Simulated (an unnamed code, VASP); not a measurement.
# BAs: VASP beside the unnamed code, part 2 of 2

One calculation is typed for both programs; each brings its own data sets. How far apart do they land? The cell is taken from a series of runs on this material, whose earlier steps may have relaxed, scaled, displaced or heated it; both programs get it as it stands.

VASP 6.6.1 and the unnamed code.

So far: Starting point; VASP: zone-centre phonons, PBE, pair 1.

**3. The unnamed code: zone-centre phonons, PBE, pair 1**

Level of this step: the unnamed code beside VASP: Kohn-Sham DFT, plane waves, PBE (unnamed code).

The unnamed code runs on its PAW soft_1 files.

The same cell, functional and mesh now go to the unnamed code, which takes its cutoff from its data sets.

The input, input.yaml:

```yaml
crystal:
  lattice:
    - [3.4521576872, 0.0, 0.0]
    - [-1.7260788436, 2.9310355441, 0.0]
    - [0.0, 0.0, 23.8]
  atoms:
    - { symbol: B, position: [0.3325575049, 0.6651150099, 0.4201680672] }
    - { symbol: As, position: [0.6674424951, 0.3348849901, 0.4201680672] }
  periodic: [true, true, false]
kpoints:
  mp_grid: { grid: [9, 9, 1] }
hamiltonian:
  xc: pbe
  pseudopotentials: { kind: paw, paw: { folder: soft_1 } }
scf:
  occupations: { method: fixed }
output:
  eigenvalues: true
phonons:
  method: dfpt
```

Run with:

```console
$ dft run input.yaml --threads 4 --pin off --max-ram 16384MiB --backend cpu --events-out ev --progress --plain --runs-dir out
```

Numbers of over 12 decimals in the logs are rounded to 6 here.

What it wrote:

```text
Warning: crystal.symmetry: narrowed to the stabiliser of the run's FFT grids — unitary ops 4 → 2. A phonons.method: dfpt run fills in the rows of the dynamical matrix that it does not solve by its symmetry operations, which is exact only for operations that map its FFT grids onto themselves: filled in by any other, the frequencies could depend on the order in which like atoms are typed, or, by more than the grids' own error, on where the crystal sits among the grids' points. Excluded: 2 operations. The run can therefore solve more perturbations, solve them on more k-points, or both, and cost more. [rest of the remark cut]
Engine: dft, aarch64-unknown-linux-gnu
Pseudopotentials: kind: paw
Pseudopotential: B, paw, valence charge 3, recommended cutoff 420 eV (normal), soft_1/B.paw
Pseudopotential: As, paw, valence charge 15, recommended cutoff 420 eV (normal), soft_1/As.paw
Functional definition: PBE
  parameter kappa = 0.804
  parameter beta = 0.066725
  exchange = pbe_x(kappa = kappa, mu = beta*pi^2/3)
  correlation = pbe_c(beta = beta)
Crystal: 2 atoms, lattice volume = 240.818 Å³
Basis set: ecut = 420 eV, 4699 PW (Γ), exchange–correlation on 48×48×320 points (8 copies of the dense FFT grid, shifted against one another)
Bands: 13, of which v1, the nominal top of the filled ones, is band 9 counted from 1 (8 counted from 0)
Symmetry: 4 space group operations
k-points: 25 of 81 (irreducible under 2 space group operations, time reversal used)
Non-local potential: B, projectors of the file, l = 0: 2, l = 1: 2, l = 2: 1
Non-local potential: As, projectors of the file, l = 0: 2, l = 1: 2, l = 2: 3, l = 3: 1
PAW form: soft (Blöchl's): semilocal exchange-correlation on the pseudo side does not see the compensation charge
PAW one-centre angular grid: B, 110 points (default); XC on 64 Gauss nodes
PAW one-centre angular grid: As, 590 points (default); XC on 64 Gauss nodes
Initial density: superposition of atomic densities (neutral atoms: chi_scale 0, normalization atom)
Initial wavefunctions: pseudopotential atomic-orbital guess
Functional: x = pbe(κ = 0.804, μ = 0.219515), c = pbe(β = 0.066725)
SCF iter   1: F=—  HF=-5011.905724 eV  |F-HF|=—  |Δ(HF+E_count)|=         —  Δρ=2.49e-2  dr2=2.11e0  ethr=3.10e-3  ⟨swp⟩=5.8  Hψ=1900  notcnv=0  defer=44
preconditioner: auto → none  [insulator: Δε(μ)=0.152 eV  Ē_g=11.350 eV  n_scr=12 (ndim 8)  ℏωp=6.8 eV  f_vac=0.792  ε∞_Penn≈1.4]
SCF iter   2: F=—  HF=-5011.438263 eV  |F-HF|=—  |Δ(HF+E_count)|=   4.67e-1  Δρ=1.24e-2  dr2=4.29e-1  ethr=3.10e-3  ⟨swp⟩=4.1  Hψ=830  notcnv=0  defer=47
SCF iter   3: F=—  HF=-5011.338158 eV  |F-HF|=—  |Δ(HF+E_count)|=   1.00e-1  Δρ=4.99e-3  dr2=3.72e-2  ethr=2.38e-3  ⟨swp⟩=2.9  Hψ=564  notcnv=0  defer=48
SCF iter   4: F=—  HF=-5011.333464 eV  |F-HF|=—  |Δ(HF+E_count)|=   4.69e-3  Δρ=1.10e-3  dr2=1.79e-3  ethr=2.07e-4  ⟨swp⟩=3.0  Hψ=554  notcnv=0  defer=48
SCF iter   5: F=—  HF=-5011.333354 eV  |F-HF|=—  |Δ(HF+E_count)|=   1.10e-4  Δρ=1.85e-4  dr2=5.95e-5  ethr=9.97e-6  ⟨swp⟩=4.0  Hψ=762  notcnv=0  defer=50
SCF iter   6: F=—  HF=-5011.333366 eV  |F-HF|=—  |Δ(HF+E_count)|=   1.18e-5  Δρ=3.00e-5  dr2=1.11e-6  ethr=3.30e-7  ⟨swp⟩=2.9  Hψ=530  notcnv=0  defer=50
SCF iter   7: F=—  HF=-5011.333360 eV  |F-HF|=—  |Δ(HF+E_count)|=   6.05e-6  Δρ=7.18e-6  dr2=1.77e-7  ethr=6.16e-9  ⟨swp⟩=3.2  Hψ=607  notcnv=0  defer=48
SCF iter   8: F=—  HF=-5011.333360 eV  |F-HF|=—  |Δ(HF+E_count)|=   4.99e-8  Δρ=1.32e-6  dr2=5.80e-9  ethr=9.86e-10  ⟨swp⟩=2.4  Hψ=467  notcnv=0  defer=48
SCF iter   9: F=—  HF=-5011.333360 eV  |F-HF|=—  |Δ(HF+E_count)|=   1.55e-9  Δρ=2.15e-7  dr2=1.32e-10  ethr=3.22e-11  ⟨swp⟩=2.9  Hψ=502  notcnv=0  defer=48
SCF iter  10: F=-5011.333360 eV  HF=-5011.333360 eV  |F-HF|=1.91e-11  |Δ(HF+E_count)|=  2.73e-12  Δρ=3.21e-8  dr2=1.88e-12  ethr=1.00e-12  ⟨swp⟩=16.8  Hψ=2984  notcnv=0
SCF 1 converged in 10 iterations: F = -5011.333360 eV  dr2 = 1.88e-12
  greatest PAW one-centre occupation: 0.999 electrons in one spin orbital (limit 2), on the As atom at site 1 (counted from 0), in its partial waves of l = 2
DFPT response loops at Γ: preconditioner auto → none (the input reference at scf.mixing.eps_inf says where Resta's filter doesn't serve); β = 0.50; Broyden in place of MSR1
SCF converged after 10 iterations
Free energy (F): -5011.333360 eV
Harris-Foulkes:  -5011.333360 eV  (|F-HF|=1.91e-11)
Internal energy: -5011.333360 eV  (E = F + TS)
E sigma→0 (E₀):  -5011.333360 eV
Fermi energy:    -4.955578 eV
--- Per-component energies (eV) ---
  E_band       = -492.186963
  E_kinetic    = 143.036861
  E_local      = -17627.713667  (includes V_loc(G=0)·N_el)
  E_nonlocal   = -384.095192
  E_hartree    = 8801.080976
  E_xc         = -101.224245
  E_vxc        = -109.687391  (∫ρ·V_xc dr)
  E_paw        = -2092.225751  (= ΣΔE_a)
  E_vpaw       = -115.889469  (= ΣTr[D̂ρ^β])
  E_aug_tail   = 0.000000  (compensation charges beyond the density's cutoff)
  E_ewald      = 6249.807660
  E_smearing   = -0.000000  (= −TS)
  E_closure    = -0.000000  (closes the sum)
  Σ components = -5011.333360   (vs F -5011.333360, Δ=0.00e0)
--- Band table (eV; the first three rows and the last of 25) ---
  k-point 0: bands = [... 5 lower, -18.6164, -8.7465, -6.5966, -6.4211, -1.6212 (-1.6212°), -1.2237 (-1.2239°), -0.3046, -0.2609]
  k-point 1: bands = [... 5 lower, -18.4466, -8.5548, -7.4602, -6.9510, -1.4707 (-1.4707°), -1.0252 (-1.0254°), -0.0535, 0.3843]
  k-point 2: bands = [... 5 lower, -17.9490, -9.4295, -7.9901, -7.6554, -1.9545, -0.4090 (-0.4092°), 0.1077, 0.6322]
  k-point 24: bands = [... 5 lower, -16.8462, -11.6810, -9.5623, -6.6612, -2.2703, 0.3228, 1.1535, 1.9625]
  ° read free of the cell's end (the report's vacuum.weakly_bound_levels)
--- Phonons (Γ-DFPT): 6 representative perturbations + reference, on 25 of 81 k-points (Σ response iterations 25) ---
  ASR residual: 7.486e-5 → 0.000e0 eV/Å²; symmetrization residual: 1.864e-6 eV/Å²
  The last average, over the group as it would stand without the narrowing to the FFT grids, took up to 2.456e-7 eV/Å² of the zone centre's force constants
  ASR residual per site (eV/Å²): 7.49e-5 7.16e-5
  Γ frequencies (cm⁻¹): 0.00 0.00 0.00 191.37 767.90 781.79
  non-analytic LO–TO correction: not included (Born effective charges unavailable; polar crystals: no LO–TO splitting at Γ)
```

Run time: 12 s. Hardware: 4 threads of Arm Neoverse V2, shared host; peak memory 0.71 GiB.

**4. Comparison**

Known differences besides the potentials themselves: fixed occupations in the unnamed code, narrow Gaussian smearing in VASP; the unnamed code cuts the interaction across the vacuum, VASP repeats the sheet with a dipole correction (LDIPOL); the data sets hold 18 valence electrons in the unnamed code (on its PAW soft_1 files) and 8 in VASP; the cutoff is 420 eV in the unnamed code and 500 eV in VASP. Total energies have different zeros and are not compared.

Compared:

```
                              quantity  unnamed   VASP  difference
frequency 1 of the sorted lists (cm⁻¹)     0.0  -216.4      +216.4
```

That frequency is where the two lists differ most. Here are all the zone-centre modes by rising frequency (cm⁻¹; imaginary ones negative). Three are rigid translations and should lie at zero:

| program | modes |
| --- | --- |
| unnamed code | 0.0, 0.0, 0.0, 191.4, 767.9, 781.8 |
| VASP | -216.4, -0.1, 0.0, 166.7, 775.4, 789.3 |

Not compared: the zone-centre modes one by one (VASP has an acoustic mode far from zero). Where the cell holds vacuum, a pressure given here is an average over it and none of the material.

**5. VASP: zone-centre phonons, PBE, pair 2**

Second derivatives magnify differences that forces hide, and they need a tight electronic threshold.

The input, INCAR:

```
SYSTEM = BAs
PREC = Accurate
ENCUT = 500
EDIFF = 1E-08
NELM = 120
ISMEAR = 0
SIGMA = 0.01
LREAL = .FALSE.
ALGO = Normal
GGA = PE
NBANDS = 10
LORBIT = 11
LWAVE = .FALSE.
LCHARG = .FALSE.
ISIF = 2
LDIPOL = .TRUE.
IDIPOL = 3
DIPOL = 0.5 0.5 0.42
LVHAR = .TRUE.
IBRION = 8
LASPH = .TRUE.
GGA_COMPAT = .FALSE.
EFERMI = MIDGAP
NELMDL = -8
KPAR = 2
```

The input, POSCAR:

```
BAs
1.0
    3.3844683208      0.0000000000      0.0000000000
   -1.6922341604      2.9896562549      0.0000000000
    0.0000000000      0.0000000000     23.8000000000
B As
1 1
Direct
    0.3340667433      0.6681334865      0.4201680672
    0.6659332567      0.3318665135      0.4201680672
```

The input, KPOINTS:

```
Automatic mesh
0
Gamma
9 9 1
0 0 0
```

Potentials, in the order of the species: B and As (PBE family, release 64).

Run with:

```console
$ mpirun -np 2 vasp_std
```

What it wrote:

```text
[... set-up lines as in an earlier step ...]
 entering main loop
       N       E                     dE             d eps       ncg     rms          rms(c)
DAV:   1     0.490819306053E+02    0.49082E+02   -0.23609E+03   500   0.497E+02
DAV:   2    -0.616395609286E+01   -0.55246E+02   -0.47734E+02   734   0.872E+01
DAV:   3    -0.111804140505E+02   -0.50165E+01   -0.50126E+01   734   0.371E+01
DAV:   4    -0.112390449760E+02   -0.58631E-01   -0.58624E-01   804   0.445E+00
[...]
DAV:  24    -0.106305016241E+02   -0.25256E-06   -0.28954E-09   574   0.191E-04    0.341E-05
DAV:  25    -0.106305016703E+02   -0.46211E-07   -0.20279E-10   678   0.570E-05    0.145E-05
DAV:  26    -0.106305016767E+02   -0.63525E-08    0.53562E-11   546   0.220E-05
   1 F= -.10630502E+02 E0= -.10630502E+02  d E =0.000000E+00
 Linear response reoptimize wavefunctions to high precision
DAV:   1    -0.106305016778E+02   -0.11296E-08    0.79532E-11   584   0.154E-05
DAV:   2    -0.106305016778E+02    0.20805E-10    0.10294E-10   760   0.978E-07
 Linear response DOF=           6
 Linear response progress:
[...]
RMM:  12    -0.398939964626E-01    0.21546E-07    0.20929E-08  1063   0.387E-05    0.286E-06
RMM:  13    -0.398939569232E-01    0.39539E-07    0.16796E-08  1084   0.221E-05    0.237E-06
RMM:  14    -0.398939518712E-01    0.50520E-08   -0.98164E-09  1053   0.150E-05    0.836E-07
 first order change of Fermi-energy   0.32302E-01
 force on displaced ion       2 direction 2 :  -0.000 -20.938   0.000
 Linear response progress:
  Degree of freedom:   6/  6
       N       E                     dE             d eps       ncg     rms          rms(c)
RMM:   1    -0.643066780532E-01   -0.64307E-01    0.16971E-02  1152   0.848E-01
RMM:   2    -0.645135926475E-01   -0.20691E-03   -0.58052E-04   941   0.138E-01    0.680E-02
RMM:   3    -0.638622568216E-01    0.65134E-03   -0.62224E-04   898   0.947E-02    0.353E-02
RMM:   4    -0.638413182819E-01    0.20939E-04   -0.23676E-04   972   0.574E-02    0.172E-02
[...]
RMM:  18    -0.643353748436E-01   -0.95855E-07    0.15742E-08   954   0.156E-05    0.297E-07
RMM:  19    -0.643353897398E-01   -0.14896E-07    0.29621E-08   976   0.130E-05    0.151E-07
RMM:  20    -0.643353918583E-01   -0.21185E-08    0.14949E-08   914   0.128E-05    0.692E-08
 first order change of Fermi-energy   0.56634E-01
 force on displaced ion       2 direction 3 :  -0.000   0.000  -5.937
 Linear response finished
```

From OUTCAR (step 5):

```text
  Total       -0.2195649     -1.3383492     -0.0048097      0.0000000      0.0000000      0.0000000
  in kB       -1.4607800     -8.9041270     -0.0319994      0.0000000      0.0000000      0.0000000
  external PRESSURE =      -3.4656355 kB  Pullay stress =       0.0000000 kB

 POSITION                                       TOTAL-FORCE (eV/Angst)
 -----------------------------------------------------------------------------------
      0.00000      1.99749     10.00000         0.000000      0.004687      0.000000
      1.69223      0.99217     10.00000         0.000000     -0.004687      0.000000
 -----------------------------------------------------------------------------------
    total drift:                               -0.000000      0.000069     -0.000003

[... 1 part as in an earlier step ...]

[... 1 further part left out ...]
```

**6. The unnamed code: zone-centre phonons, PBE, pair 2**

The same cell, functional and mesh now go to the unnamed code, which takes its cutoff from its data sets.

The cell is taken from a series of runs on this material, whose earlier steps may have relaxed, scaled, displaced or heated it; both programs get it as it stands.

input.yaml, the sections that differ from step 3:

```yaml
crystal:
  lattice:
    - [3.3844683208, 0.0, 0.0]
    - [-1.6922341604, 2.9896562549, 0.0]
    - [0.0, 0.0, 23.8]
  atoms:
    - { symbol: B, position: [0.3340667433, 0.6681334865, 0.4201680672] }
    - { symbol: As, position: [0.6659332567, 0.3318665135, 0.4201680672] }
  periodic: [true, true, false]
# kpoints, hamiltonian, scf, output, phonons: as in step 3
```

Run with:

```console
$ dft run input.yaml --threads 4 --pin off --max-ram 16384MiB --backend cpu --events-out ev --progress --plain --runs-dir out
```

What it wrote:

```text
[...]
Crystal: 2 atoms, lattice volume = 240.818 Å³
Basis set: ecut = 420 eV, 4695 PW (Γ), exchange–correlation on 48×48×320 points (8 copies of the dense FFT grid, shifted against one another)
Bands: 13, of which v1, the nominal top of the filled ones, is band 9 counted from 1 (8 counted from 0)
Symmetry: 4 space group operations
[...]
k-point 24: bands = [... 5 lower, -16.7624, -11.7367, -9.5806, -6.5826, -2.2907, -0.0054, 1.1511, 1.5771]
  ° read free of the cell's end (the report's vacuum.weakly_bound_levels)
[...]
ASR residual: 4.337e-5 → 0.000e0 eV/Å²; symmetrization residual: 1.945e-6 eV/Å²
[...]
ASR residual per site (eV/Å²): 4.34e-5 2.46e-5
  Γ frequencies (cm⁻¹): 0.00 0.00 0.00 191.39 768.67 781.04
[...]
[key lines of the parts left out:]
SCF converged after 11 iterations
Free energy (F): -5011.333291 eV
Fermi energy:    -4.955520 eV
```

The job ended after 11 s (4 threads of Arm Neoverse V2, shared host; peak memory 0.71 GiB).

**7. Side by side**

What differs besides the data sets and the points named for the pairs above, as far as they apply: the data sets hold 18 valence electrons in the unnamed code (on its PAW soft_1 files) and 8 in VASP. Total energies have different zeros and are not compared.

Compared:

```csv
quantity,unnamed code,VASP,difference
frequency 1 of the sorted lists (cm⁻¹),0.0,-216.4,+216.4
```

That frequency is where the two lists differ most. Here are all the zone-centre modes by rising frequency (cm⁻¹; imaginary ones negative). Three are rigid translations and should lie at zero:

```csv
program,modes
unnamed code,"0.0, 0.0, 0.0, 191.4, 768.7, 781.0"
VASP,"-216.4, -0.1, 0.0, 166.7, 776.2, 788.6"
```

Not compared: the zone-centre modes one by one (VASP has an acoustic mode far from zero). Where the cell holds vacuum, a pressure given here is an average over it and none of the material.

**8. What came out**

```json
{
 "difference in frequency 1 of the sorted lists (zone-centre phonons, PBE, pair 1)": "216 cm⁻¹",
 "difference in frequency 1 of the sorted lists (zone-centre phonons, PBE, pair 2)": "216 cm⁻¹"
}
```

In words: The difference in frequency 1 of the sorted lists is 216 cm⁻¹ (zone-centre phonons, PBE, pair 1). The data sets hold unlike numbers of valence electrons (18 in the unnamed code and 8 in VASP), so part of the differences may come from the potentials. What causes the difference of the zone-centre phonons, PBE, pair 1 pair stays open here. What causes the difference of the zone-centre phonons, PBE, pair 2 pair stays open here. Such differences can come from data sets, numerical settings and the points named under the comparisons, not from the functional's error against experiment.

**A fault in the set-up: the dipole correction in a response run**

The input of VASP's phonon run in step 5 combines linear response (IBRION = 8) with the dipole correction (LDIPOL). VASP doesn't warn of that, but in this version the combination can spoil the modes that move atoms along the normal. The modes show it: a free slab can be moved in any direction at no cost, so three of them must be zero, yet only two lie within 10 cm⁻¹ of zero.

The rerun leaves the dipole correction out. Changes to INCAR:

```diff
-LDIPOL = .TRUE.
-IDIPOL = 3
-DIPOL = 0.5 0.5 0.42
-LVHAR = .TRUE.
-KPAR = 2
+KPAR = 4
```

KPAR shares the k points among the ranks. Before and after:

| run | LDIPOL |
| --- | --- |
| first run | on |
| rerun | off |
| finite displacements | on |

The modes in cm⁻¹, with imaginary ones negative and each column sorted, so that a row need not be the same vibration throughout:

| no. | first run | rerun | finite displacements | unnamed code, unchanged |
| --- | --- | --- | --- | --- |
| 1 | -216.4 | -0.1 | 0.0 | 0.0 |
| 2 | -0.1 | 0.0 | 0.0 | 0.0 |
| 3 | 0.0 | 0.0 | 0.0 | 0.0 |
| 4 | 166.7 | 187.1 | 187.3 | 191.4 |
| 5 | 776.2 | 776.2 | 776.4 | 768.7 |
| 6 | 788.6 | 788.6 | 788.8 | 781.0 |

Finite displacements (IBRION = 6) are an independent check, and do work with the dipole correction. Row by row, the rerun and that check differ by at most 0.2 cm⁻¹. The first run was on 2 MPI ranks of Intel Xeon Platinum 8259CL at 2.50GHz (Skylake/Cascade Lake), shared host. The new runs used another build of VASP 6.6.1, on 4 MPI ranks of AMD EPYC (Zen 3) in a virtual machine, shared host.

Other runs of this study shared this setting, and were rerun too (modes are numbered from the lowest):

| run | quantity | first | rerun |
| --- | --- | --- | --- |
| PBE phonon run, first cell vector 3.452 Å | mode 1 (cm⁻¹) | -216.4 | -0.1 |
|  | mode 4 (cm⁻¹) | 166.7 | 187.1 |

Row by row, the first run and the rerun differ most at no. 1 (-216.4 against -0.1 cm⁻¹) and no. 4 (166.7 against 187.1 cm⁻¹). Row by row, the rerun and the unnamed code differ by at most 7.6 cm⁻¹. The new values replace the first ones. The other numbers above are still those of the first settings.

[Lines on the potential files, build, host, timing and source positions are cut from VASP's logs without a mark.]

[Logs are printed without paths, hosts, clocks, repeated set-up lines and the standing remarks that a program may print on its own settings, such as how far it seeks lower states.]

[Hosts, paths, dates, database ids (printed as entryN), source tags and the programs' standing remarks are cut or masked in the printed files.]

[VASP runs that did not converge can be left out without a line of their own.]
